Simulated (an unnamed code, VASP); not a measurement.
## Cross-check of V (bcc) between VASP and the unnamed code

Aim: how closely do two programs agree when they are given the same cell, functional and k mesh? The cell is taken from a series of runs on this material, whose earlier steps may have relaxed, scaled, displaced or heated it; both programs get it as it stands.

Program: the unnamed code. Level of theory: plane waves, with VASP 6.6.1 beside it; r2SCANh with an exact-exchange share of 0.1. Results are calculated unless marked as measured.

**1. Starting point**

Symmetry: Im-3m, No. 229, cubic system. The conventional cell has a = 2.982 Å, b = 2.982 Å, c = 2.982 Å, α = 90.00°, β = 90.00°, γ = 90.00°. Nearest to V lie 8 V at 2.58 Å.

Coordinates:

```cif
data_structure
_symmetry_space_group_name_H-M 'P 1'
_symmetry_Int_Tables_number 1
_cell_length_a 2.5824
_cell_length_b 2.5824
_cell_length_c 2.5824
_cell_angle_alpha 109.471
_cell_angle_beta 109.471
_cell_angle_gamma 109.471
_cell_volume 13.26
loop_
_atom_site_label
_atom_site_type_symbol
_atom_site_fract_x
_atom_site_fract_y
_atom_site_fract_z
_atom_site_occupancy
V1 V 0.00000 0.00000 0.00000 1
```

**2. VASP: single point, r2SCANh with an exact-exchange share of 0.1**

A single point takes one fixed geometry, so differences don't come from the geometry; what else differs is listed under the comparison.

Lines of VASP's logs that name or quote its potential files are left out.

The run reads the wave functions of an earlier VASP run, which isn't shown here.

INCAR reads:

```
SYSTEM = V
PREC = Accurate
ENCUT = 400
EDIFF = 1E-06
NELM = 100
ISMEAR = -1
SIGMA = 0.05
LREAL = .FALSE.
ALGO = Normal
LHFCALC = .TRUE.
AEXX = 0.1
METAGGA = R2SCAN
LASPH = .TRUE.
NBANDS = 12
PRECFOCK = Fast
LORBIT = 11
LWAVE = .FALSE.
LCHARG = .FALSE.
KPAR = 8
ISIF = 2
```

POSCAR reads:

```
V
1.0
   -1.4909344059      1.4909344059      1.4909344059
    1.4909344059     -1.4909344059      1.4909344059
    1.4909344059      1.4909344059     -1.4909344059
V
1
Direct
    0.0000000000      0.0000000000      0.0000000000
```

KPOINTS reads:

```
Automatic mesh
0
Gamma
10 10 10
0 0 0
```

Potentials, in the order of the species: V_sv (PBE family, release 64).

The run is started by

```sh
> mpirun -np 8 vasp_std
```

Numbers of over 12 decimals in the logs are rounded to 6 here.

What it wrote:

```text
[banner, memory and clock lines left out]
running    8 mpi-ranks, on    1 nodes
 distrk:  each k-point on    1 cores,    8 groups
 distr:  one band on    1 cores,    1 groups

 POSCAR found type information on POSCAR V
 POSCAR found :  1 types and       1 ions
|                                                                             |
|           W    W    AA    RRRRR   N    N  II  N    N   GGGG   !!!           |
|           W    W   A  A   R    R  NN   N  II  NN   N  G    G  !!!           |
|           W    W  A    A  R    R  N N  N  II  N N  N  G       !!!           |
|           W WW W  AAAAAA  RRRRR   N  N N  II  N  N N  G  GGG   !            |
|           WW  WW  A    A  R   R   N   NN  II  N   NN  G    G                |
|           W    W  A    A  R    R  N    N  II  N    N   GGGG   !!!           |
|                                                                             |
|     For optimal performance we recommend to set                             |
|       NCORE = 2 up to number-of-cores-per-socket                            |
|     NCORE specifies how many cores store one orbital (NPAR=cpu/NCORE).      |
|     This setting can greatly improve the performance of VASP for DFT.       |
|     The default, NCORE=1 might be grossly inefficient on modern             |
|     multi-core architectures or massively parallel machines. Do your [...]  |
|     Unfortunately you need to use the default for GW and RPA                |
|     calculations (for HF NCORE is supported but not extensively tested      |
|     yet).                                                                   |
|                                                                             |

|                                                                             |
|               ----> ADVICE to this user running VASP <----                  |
|                                                                             |
|     You enforced a specific xc type in the INCAR file but a different       |
|     [... a line on the potential file left out ...]
|     I HOPE YOU KNOW WHAT YOU ARE DOING!                                     |
|                                                                             |

 LDA part: xc-table for (None), standard interpolation
 found WAVECAR, reading the header
 POSCAR, INCAR and KPOINTS ok, starting setup
 FFT: planning ... GRIDC
 FFT: planning ... GRID_SOFT
 FFT: planning ... GRID
 reading WAVECAR
 the WAVECAR file was read successfully
 initial charge from wavefunction
 entering main loop
       N       E                     dE             d eps       ncg     rms          rms(c)
DAV:   1    -0.148884944348E+02   -0.14888E+02   -0.19039E-01  1172   0.617E+00    0.227E+00
DAV:   2    -0.148703915834E+02    0.18103E-01   -0.47746E-02  1152   0.377E+00    0.392E-01
DAV:   3    -0.148696547609E+02    0.73682E-03   -0.40566E-03  1192   0.994E-01    0.166E-01
DAV:   4    -0.148696598838E+02   -0.51229E-05   -0.10590E-04  1132   0.123E-01    0.107E-01
DAV:   5    -0.148696492518E+02    0.10632E-04   -0.20775E-05  1148   0.716E-02    0.566E-02
DAV:   6    -0.148696491284E+02    0.12341E-06   -0.43911E-06  1156   0.304E-02
   1 F= -.14869649E+02 E0= -.14868622E+02  d E =-.205330E-02
```

Hardware: 8 MPI ranks of Intel Xeon 6975P-C (Granite Rapids), shared host.

From OUTCAR (step 2):

```text
ion  position               nearest neighbor table
   1  0.000  0.000  0.000-

  LATTYP: Found a body centered cubic cell.
 ALAT       =     2.9818688118

 Subroutine GETGRP returns: Found 48 space group operations
 (whereof 48 operations were pure point group operations)

The static configuration has the point symmetry O_h .

 Found     47 irreducible k-points:

   k-points           NKPTS =     47   k-points in BZ     NKDIM =   1000   number of bands    NBANDS=     12

   dimension x,y,z NGX =    18 NGY =   18 NGZ =   18
   dimension x,y,z NGXF=    36 NGYF=   36 NGZF=   36

   ENCUT  =  400.0 eV  29.40 Ry    5.42 a.u.   4.21  4.21  4.21*2*pi/ulx,y,z

   NELECT =      13.0000    total number of electrons

 k-points in reciprocal lattice and weights: Automatic mesh
   0.00000000  0.00000000  0.00000000       0.001
   0.10000000  0.00000000  0.00000000       0.012
   0.20000000  0.00000000  0.00000000       0.012
   0.30000000  0.00000000  0.00000000       0.012
   0.40000000  0.00000000  0.00000000       0.012
   0.50000000  0.00000000  0.00000000       0.006
   0.10000000  0.10000000  0.00000000       0.024
   0.20000000  0.10000000 -0.00000000       0.048
   0.30000000  0.10000000 -0.00000000       0.048
[...]
0.50000000  0.50000000  0.40000000       0.012
   0.50000000  0.50000000  0.50000000       0.001

  exchange ACFDT corr.  =         0.00000000  see jH, gK, PRB 81, 115126

 average (electrostatic) potential at core
       1 -71.8267

 E-fermi :   9.7771

 k-point     1 :       0.0000    0.0000    0.0000
  band No.  band energies     occupation
      1     -58.4147      2.00000
      2     -29.9977      2.00000
      3     -29.9976      2.00000
      4     -29.9976      2.00000
      5       2.1312      2.00000
      6      10.5839      0.00000
      7      10.5840      0.00000
      8      10.5840      0.00000
      9      13.0028      0.00000
     10      13.0028      0.00000
    ...

 k-point     2 :       0.1000    0.0000    0.0000
  band No.  band energies     occupation
      1     -58.3939      2.00000
      2     -30.1000      2.00000
      3     -30.0281      2.00000
      4     -29.9985      2.00000
      5       2.5741      2.00000
      6      10.3521      0.00002
      7      10.5025      0.00000
      8      10.8936      0.00000
      9      12.7888      0.00000
     10      13.0082      0.00000
    ...

 k-point     3 :       0.2000    0.0000    0.0000
  band No.  band energies     occupation
    ...
      2     -30.3620      2.00000
      3     -30.1062      2.00000
      4     -30.0001      2.00000
      5       3.7731      2.00000
      6       9.6079      1.93438
      7      10.1053      0.00282
      8      11.7584      0.00000
      9      12.5568      0.00000
     10      13.0472      0.00000
     11      28.8408      0.00000
    ...

  Total       -0.0907669     -0.0907669     -0.0907669     -0.0000000     -0.0000000      0.0000000
  in kB      -10.9698942    -10.9698942    -10.9698942     -0.0000000     -0.0000000      0.0000000
  external PRESSURE =     -10.9698942 kB  Pullay stress =       0.0000000 kB

  energy-cutoff  :      400.00
  volume of cell :       13.26
      direct lattice vectors                 reciprocal lattice vectors
    -1.490934406  1.490934406  1.490934406     0.000000000  0.335360159  0.335360159
     1.490934406 -1.490934406  1.490934406     0.335360159  0.000000000  0.335360159
     1.490934406  1.490934406 -1.490934406     0.335360159  0.335360159  0.000000000

 POSITION                                       TOTAL-FORCE (eV/Angst)
 -----------------------------------------------------------------------------------
      0.00000      0.00000      0.00000         0.000000      0.000000      0.000000
 -----------------------------------------------------------------------------------
    total drift:                               -0.000000     -0.000000     -0.000000

  FREE ENERGIE OF THE ION-ELECTRON SYSTEM (eV)
  ---------------------------------------------------
  free  energy   TOTEN  =       -14.8696491284 eV

  energy  without entropy=      -14.8675958332  energy(sigma->0) =      -14.86862248

 total charge
# of ion       s       p       d       tot
------------------------------------------
    1        2.346   6.260   3.012  11.618

[... 3 further parts left out ...]
```

The run ends at a pressure of -1.10 GPa.

**3. The unnamed code: single point, r2SCANh with an exact-exchange share of 0.1**

The unnamed code runs on its default PAW (the set named soft_2) files.

The same cell, functional, mesh and smearing now go to the unnamed code.

input.yaml reads:

```yaml
crystal:
  lattice:
    - [-1.4909344059, 1.4909344059, 1.4909344059]
    - [1.4909344059, -1.4909344059, 1.4909344059]
    - [1.4909344059, 1.4909344059, -1.4909344059]
  atoms:
    - { symbol: V, position: [0.0, 0.0, 0.0] }
basis:
  ecutwfc: 500
  xc_grid: 2
hamiltonian:
  xc: r2scanh
kpoints:
  mp_grid: { grid: [10, 10, 10] }
scf:
  occupations: { method: fermi_dirac, width: 0.05 }
  max_iter: 150
output:
  forces: true
  stress: true
checkpoint:
  write: "../V.r2scanh.run"
  compress: false
  write_wavefunctions: false
  write_every: 100000
```

The run is started by

```sh
> dft run input.yaml --threads 8 --pin off --max-ram 13189MiB --backend cpu --events-out ev --progress --plain --runs-dir out
```

What it wrote:

```text
Warning: output.stress: scf.convergence.dr2_threshold = 1e-7 eV (the SCF's general default) is looser than the 1e-10 eV advised for a printed stress (1e-10 eV for each atom of the cell: 1). What an SCF threshold leaves in a stress goes as its square root, and in the free energy as the threshold itself, and one threshold admits the most on a small cell: [figures from the program's tests cut] Set scf.convergence.dr2_threshold to 1e-10 eV or tighter. The threshold is an SCF's pass mark: one that does not reach it within its budget of iterations ends unconverged, or closes short of it on a stop that the run arms, and scf.convergence.dr2_threshold's page says what that costs each kind of run
Warning: output.stress: scf.exx.energy_threshold = 1e-6 eV is looser than the 1e-8 eV advised for a stress under a hybrid functional (1e-8 eV for each atom of the cell: 1). Every SCF of the exchange loop can meet its threshold on dr2 while the loop round them stops early: no threshold on dr2 bounds what that leaves in the stress. Set scf.exx.energy_threshold to 1e-8 eV or tighter. The threshold is the loop's pass mark: a loop that does not reach it within its budget of cycles ends unconverged, and scf.exx.energy_threshold's page has the law
Engine: dft, aarch64-unknown-linux-gnu
Pseudopotentials: kind: paw
Pseudopotential: V, paw, valence charge 13, recommended cutoff 500 eV (meta_gga), V.paw
Functional definition: r2SCANh
  parameter a = 0.1
[... 14 lines left out ...]
PAW one-centre angular grid: V, 590 points (default); XC on 160 Gauss nodes
Initial density: superposition of atomic densities (neutral atoms: chi_scale 0, normalization atom), corrected by the library's trained network
Initial wavefunctions: pseudopotential atomic-orbital guess
Functional: x = r2scan, c = r2scan; τ floored in thin density (d = 2e-4 eV/Å³), warm-up for x = 0.9 r2scan + 0.1 exact, c = r2scan; τ floored in thin density (d = 2e-4 eV/Å³)
SCF iter   1: F=—  HF=-2917.052380 eV  |F-HF|=—  |Δ(HF+E_count)|=         —  Δρ=2.07e-2  dr2=4.39e-2  dr2_τ=1.94e-2  ethr=1.77e-3  ⟨swp⟩=5.6  Hψ=2022  notcnv=0
preconditioner: auto → none  [metal: Δε(μ)=0.108 eV  Ē_g=7.290 eV  σ=0.050 eV  W_gap=0.49  n_scr=0 (ndim 8)  ℏωp=22.8 eV  f_vac=0.000  D(μ)=1.00/eV (n_scr^D=12)]
SCF iter   2: F=—  HF=-2917.078354 eV  |F-HF|=—  |Δ(HF+E_count)|=   2.60e-2  Δρ=9.04e-3  dr2=7.13e-3  dr2_τ=6.53e-4  ethr=3.38e-4  ⟨swp⟩=3.9  Hψ=1520  notcnv=0
iter 3 solved again at ethr=3.30e-6 eV; its pass at ethr=5.49e-5 eV (dr2=4.29e-4 eV) is discarded
SCF iter   3: F=—  HF=-2917.076588 eV  |F-HF|=—  |Δ(HF+E_count)|=   1.77e-3  Δρ=2.89e-3  dr2=4.27e-4  dr2_τ=5.97e-5  ethr=3.30e-6  ⟨swp⟩=2.2  Hψ=2101  notcnv=0
SCF iter   4: F=—  HF=-2917.077146 eV  |F-HF|=—  |Δ(HF+E_count)|=   5.58e-4  Δρ=4.31e-4  dr2=1.22e-5  dr2_τ=1.05e-6  ethr=3.28e-6  ⟨swp⟩=3.0  Hψ=983  notcnv=0
SCF iter   5: F=—  HF=-2917.077162 eV  |F-HF|=—  |Δ(HF+E_count)|=   1.66e-5  Δρ=1.44e-4  dr2=1.12e-6  dr2_τ=1.12e-7  ethr=9.41e-8  ⟨swp⟩=3.0  Hψ=986  notcnv=0
SCF iter   6: F=—  HF=-2917.077164 eV  |F-HF|=—  |Δ(HF+E_count)|=   1.03e-6  Δρ=1.94e-5  dr2=2.32e-8  dr2_τ=6.70e-9  ethr=8.60e-9  ⟨swp⟩=3.1  Hψ=1037  notcnv=0
SCF iter   7: F=—  HF=-2917.077164 eV  |F-HF|=—  |Δ(HF+E_count)|=  6.46e-10  Δρ=4.12e-6  dr2=6.25e-10  dr2_τ=2.08e-10  ethr=1.79e-10  ⟨swp⟩=3.5  Hψ=1025  notcnv=0
SCF iter   8: F=-2917.077164 eV  HF=-2917.077164 eV  |F-HF|=6.37e-12  |Δ(HF+E_count)|=  2.89e-10  Δρ=3.58e-7  dr2=1.18e-11  dr2_τ=6.53e-13  ethr=4.81e-12  ⟨swp⟩=3.5  Hψ=1087  notcnv=0
SCF 1 converged in 8 iterations: F = -2917.077164 eV  dr2 = 1.18e-11
  greatest PAW one-centre occupation: 1.000 electrons in one spin orbital (limit 2), on the V atom at site 0 (counted from 0), in its partial waves of l = 1
Initial density: handed on by an earlier stage of this run
Initial wavefunctions: those handed on with the density
Functional: x = 0.9 r2scan + 0.1 exact, c = r2scan; τ floored in thin density (d = 2e-4 eV/Å³)
Frozen-core exchange: fock
iter 1 solved again at ethr=1.43e-4 eV; its pass at ethr=1.00e-1 eV (dr2=1.85e-2 eV) is discarded
SCF iter   1: F=—  HF=-2916.106241 eV  |F-HF|=—  |Δ(HF+E_count)|=         —  Δρ=1.46e-2  dr2=2.53e-2  dr2_τ=4.64e-4  ethr=1.43e-4  ⟨swp⟩=3.8  Hψ=2230  notcnv=0
preconditioner: auto → none  [insulator: Δε(μ)=0.274 eV  Ē_g=7.970 eV  σ=0.050 eV  W_gap=0.86  n_scr=0 (ndim 8)  ℏωp=22.8 eV  f_vac=0.000  D(μ)=0.23/eV (n_scr^D=0)]
SCF iter   2: F=—  HF=-2916.099522 eV  |F-HF|=—  |Δ(HF+E_count)|=   6.72e-3  Δρ=4.20e-3  dr2=1.19e-3  dr2_τ=4.60e-4  ethr=1.43e-4  ⟨swp⟩=3.7  Hψ=1512  notcnv=0
SCF iter   3: F=—  HF=-2916.099178 eV  |F-HF|=—  |Δ(HF+E_count)|=   3.44e-4  Δρ=1.06e-3  dr2=7.80e-5  dr2_τ=1.41e-5  ethr=8.86e-6  ⟨swp⟩=3.0  Hψ=1144  notcnv=0
SCF iter   4: F=-2916.099218 eV  HF=-2916.099218 eV  |F-HF|=8.99e-8  |Δ(HF+E_count)|=   4.01e-5  Δρ=7.25e-5  dr2=5.90e-7  dr2_τ=1.03e-7  ethr=4.30e-7  ⟨swp⟩=3.0  Hψ=961  notcnv=0
SCF 2 stopped early in 4 iterations: F = -2916.099218 eV  dr2 = 5.90e-7
  greatest PAW one-centre occupation: 1.000 electrons in one spin orbital (limit 2), on the V atom at site 0 (counted from 0), in its partial waves of l = 0
hybrid outer 1: dexx = +1.858e-3 eV, tail = 2.63e-6 eV
Frozen-core exchange: fock
SCF iter   1: F=—  HF=-2916.099210 eV  |F-HF|=—  |Δ(HF+E_count)|=         —  Δρ=3.79e-5  dr2=1.24e-7  dr2_τ=1.23e-8  ethr=1.01e-7  ⟨swp⟩=4.6  Hψ=1376  notcnv=0
preconditioner: auto → none  [insulator: Δε(μ)=0.279 eV  Ē_g=7.910 eV  σ=0.050 eV  W_gap=0.86  n_scr=0 (ndim 8)  ℏωp=22.8 eV  f_vac=0.000  D(μ)=0.21/eV (n_scr^D=0)]
SCF iter   2: F=-2916.099210 eV  HF=-2916.099210 eV  |F-HF|=3.13e-9  |Δ(HF+E_count)|=   3.06e-8  Δρ=7.37e-6  dr2=1.62e-9  dr2_τ=5.04e-10  ethr=8.98e-10  ⟨swp⟩=3.3  Hψ=1002  notcnv=0
SCF 3 converged in 2 iterations: F = -2916.099210 eV  dr2 = 1.62e-9
  Residual-converged pass: ⟨swp⟩=3.0  Hψ=1037  notcnv=0  max |occ|·‖R‖ = 2.4e-6 eV (tolerance 2.4e-6 eV)  dr2=1.63e-9  dr2_τ=5.32e-10  dr2_onsite=1.00e-8  max |Δocc| = 2.1e-11
hybrid outer 2: dexx = +5.286e-8 eV, tail = 2.39e-8 eV, Δε = 2.83e-3 eV (about 4.12e-4 eV left of the loop's levels)
hybrid SCF converged: 2 outer / 6 inner (+8 warm-up), last move |dexx| = 5.29e-8 eV, tail = 2.39e-8 eV
Stability not checked: this state was not tested for a lower state beside it, because the functional holds exact exchange (a hybrid, or Hartree-Fock), whose exchange loop this test does not read (fock_operator; see scf.lower_state_search)
Free energy (F): -2916.099210 eV
Frozen-core exchange: fock
Harris-Foulkes:  -2916.099210 eV  (|F-HF|=3.13e-9)
Internal energy: -2916.096828 eV  (E = F + TS)
E sigma→0 (E₀):  -2916.098019 eV
Entropy (-TS):   -0.002382 eV (-2.382 meV/atom)
Fermi energy:    16.680622 eV
--- Per-component energies (eV) ---
  E_band       = -170.375504
  E_kinetic    = 336.618639
  E_local      = -875.058703  (includes V_loc(G=0)·N_el)
  E_nonlocal   = -47.191626
  E_hartree    = 401.493023
  E_xc         = -115.563747
  E_vxc        = -167.184651  (∫ρ·V_xc dr)
  E_exx        = -20.524354  (= α·E_x^exact, valence–valence)
  E_paw        = -1110.555919  (= ΣΔE_a)
  E_vpaw       = -190.224064  (= ΣTr[D̂ρ^β])
  E_aug_tail   = 0.000165  (compensation charges beyond the density's cutoff)
  E_vtau       = 10.728148  (kinetic-family band-sum trace: ∫τ·v_τ [+ j·A + Jᵃ·Aᵃ] dr)
  E_ewald      = -1485.011756
  E_core_change = -0.302550  (= ΣΔE_core)
  E_smearing   = -0.002382  (= −TS)
  E_closure    = 0.000000  (closes the sum)
  Σ components = -2916.099210   (vs F -2916.099210, Δ=0.00e0)
--- Forces (eV/Å), atoms counted from 1 ---
  atom   1  V     -0.00000000     0.00000000    -0.00000000
  max |Σ_I F_I| component: 1.97e-31 eV/Å
--- Stress (GPa, compression-positive) ---
       -1.294745       0.000000      -0.000000
        0.000000      -1.294745      -0.000000
        0.000000      -0.000000      -1.294745
  P = ⅓ Tr σ = -1.2947 GPa (-12.947 kbar)
--- Band table (eV; the first three rows and the last of 47) ---
  k-point 0: bands = ["-51.5326", "-23.0931", "-23.0931", "-23.0931", "9.0451", "17.4716", "17.4716", "17.4716", "19.8928"]
  k-point 1: bands = ["-51.5116", "-23.1946", "-23.1231", "-23.0936", "9.4876", "17.2433", "17.3963", "17.7837", "19.6801"]
  k-point 2: bands = ["-51.4564", "-23.4560", "-23.2013", "-23.0952", "10.6849", "16.5162", "16.9896", "18.6481", "19.4478"]
  k-point 46: bands = ["-51.1592", "-23.7705", "-23.7705", "-23.7705", "13.1314", "13.1314", "21.1136", "21.1136", "21.1136"]
  guard bands above this table: 2 of the run's 11 bands. The solve was not asked for them (output.publish_guard_bands: true or output.eigenvalues: true publishes all)
```

It took 48 s on 8 threads of Arm Neoverse N1, overloaded host.

The column dr2 measures how far the density is from self-consistency, as an energy; F and HF (Harris–Foulkes) agree once it is small.

The run ends at a pressure of -1.29 GPa.

**4. Differences**

Known differences besides the potentials themselves: exact exchange at q = 0 is treated differently, which shows on coarse meshes; VASP keeps PBE cores, the unnamed code makes them for the functional; the cutoff is 500 eV in the unnamed code and 400 eV in VASP; VASP takes a coarser grid for exact exchange (PRECFOCK = Fast). Total energies have different zeros and are not compared.

Compared:

| quantity | unnamed code | VASP | difference |
| --- | --- | --- | --- |
| pressure (GPa) | -1.29 | -1.10 | -0.20 |

**5. What came out**

| Quantity | Value |
| --- | --- |
| difference in pressure (single point, r2SCANh with an exact-exchange share of 0.1) | -0.20 GPa |

**Reading.** The difference in pressure is -0.20 GPa (single point, r2SCANh with an exact-exchange share of 0.1), within the 1 GPa picked in this series as the mark of a large difference. How closely two codes agree says nothing of how well the functional describes the real material.

**A fault in the set-up: the electronic cycle stopped too early**

The electronic cycle of VASP's single point in step 2 ended like this:

```text
DAV:   4    -0.148696598838E+02   -0.51229E-05   -0.10590E-04  1132   0.123E-01    0.107E-01
DAV:   5    -0.148696492518E+02    0.10632E-04   -0.20775E-05  1148   0.716E-02    0.566E-02
DAV:   6    -0.148696491284E+02    0.12341E-06   -0.43911E-06  1156   0.304E-02
```

It met EDIFF = 1e-06 eV while the density's residual, rms(c) in the last column, was still 0.0057. EDIFF only tests the change in energy from one step to the next, and that can pause while the density is still moving.

The rerun has a tighter EDIFF. It starts from fresh semilocal orbitals, as the first run did. Changes to INCAR:

```diff
-EDIFF = 1E-06
+EDIFF = 1E-09
-NELM = 100
+NELM = 300
```

Started by `mpirun -np 8 vasp_std`, it ends with:

```text
DAV:  19    -0.148696538315E+02   -0.45563E-08   -0.36302E-11   600   0.902E-05    0.776E-05
DAV:  20    -0.148696538331E+02   -0.16452E-08   -0.16971E-11   600   0.605E-05    0.491E-05
DAV:  21    -0.148696538335E+02   -0.39247E-09   -0.62012E-12   600   0.398E-05
   1 F= -.14869654E+02 E0= -.14868623E+02  d E =-.206152E-02
```

Before and after:

| run | EDIFF (eV) | last rms(c) | energy (eV) | pressure (GPa) |
| --- | --- | --- | --- | --- |
| first run | 1e-06 | 5.7e-03 | -14.8686 | -1.10 |
| the same again | 1e-06 | 5.7e-03 | -14.8686 | -1.10 |
| test | 1e-08 | 2.0e-05 | -14.8686 | -1.66 |
| rerun | 1e-09 | 4.9e-06 | -14.8686 | -1.66 |

The last step of the series changes these results by at most 0.0001 eV and 0.01 GPa, which is about how well the rerun is converged in this setting. The first run was on 8 MPI ranks of Intel Xeon 6975P-C (Granite Rapids), shared host. The new runs used another build of VASP 6.6.1, on 8 MPI ranks of AMD EPYC (Zen 3) in a virtual machine, shared host.

The pressure goes from -1.10 to -1.66 GPa. The new values replace the first ones. The other numbers above are still those of the first settings.

Beside the unnamed code, whose run is unchanged (differences are the unnamed code less VASP):

| quantity | unnamed code | VASP, first | VASP, rerun | difference, first | difference, rerun |
| --- | --- | --- | --- | --- | --- |
| pressure (GPa) | -1.29 | -1.10 | -1.66 | -0.20 | +0.36 |

The rerun lies farther from the unnamed code, so this doesn't explain the difference.

[Lines on the potential files, build, host, timing and source positions are cut from VASP's logs without a mark.]

[Logs are printed without paths, hosts, clocks, repeated set-up lines and the standing remarks that a program may print on its own settings, such as how far it seeks lower states.]

[Hosts, paths, dates, database ids (printed as entryN), source tags and the programs' standing remarks are cut or masked in the printed files.]

[VASP runs that did not converge can be left out without a line of their own.]
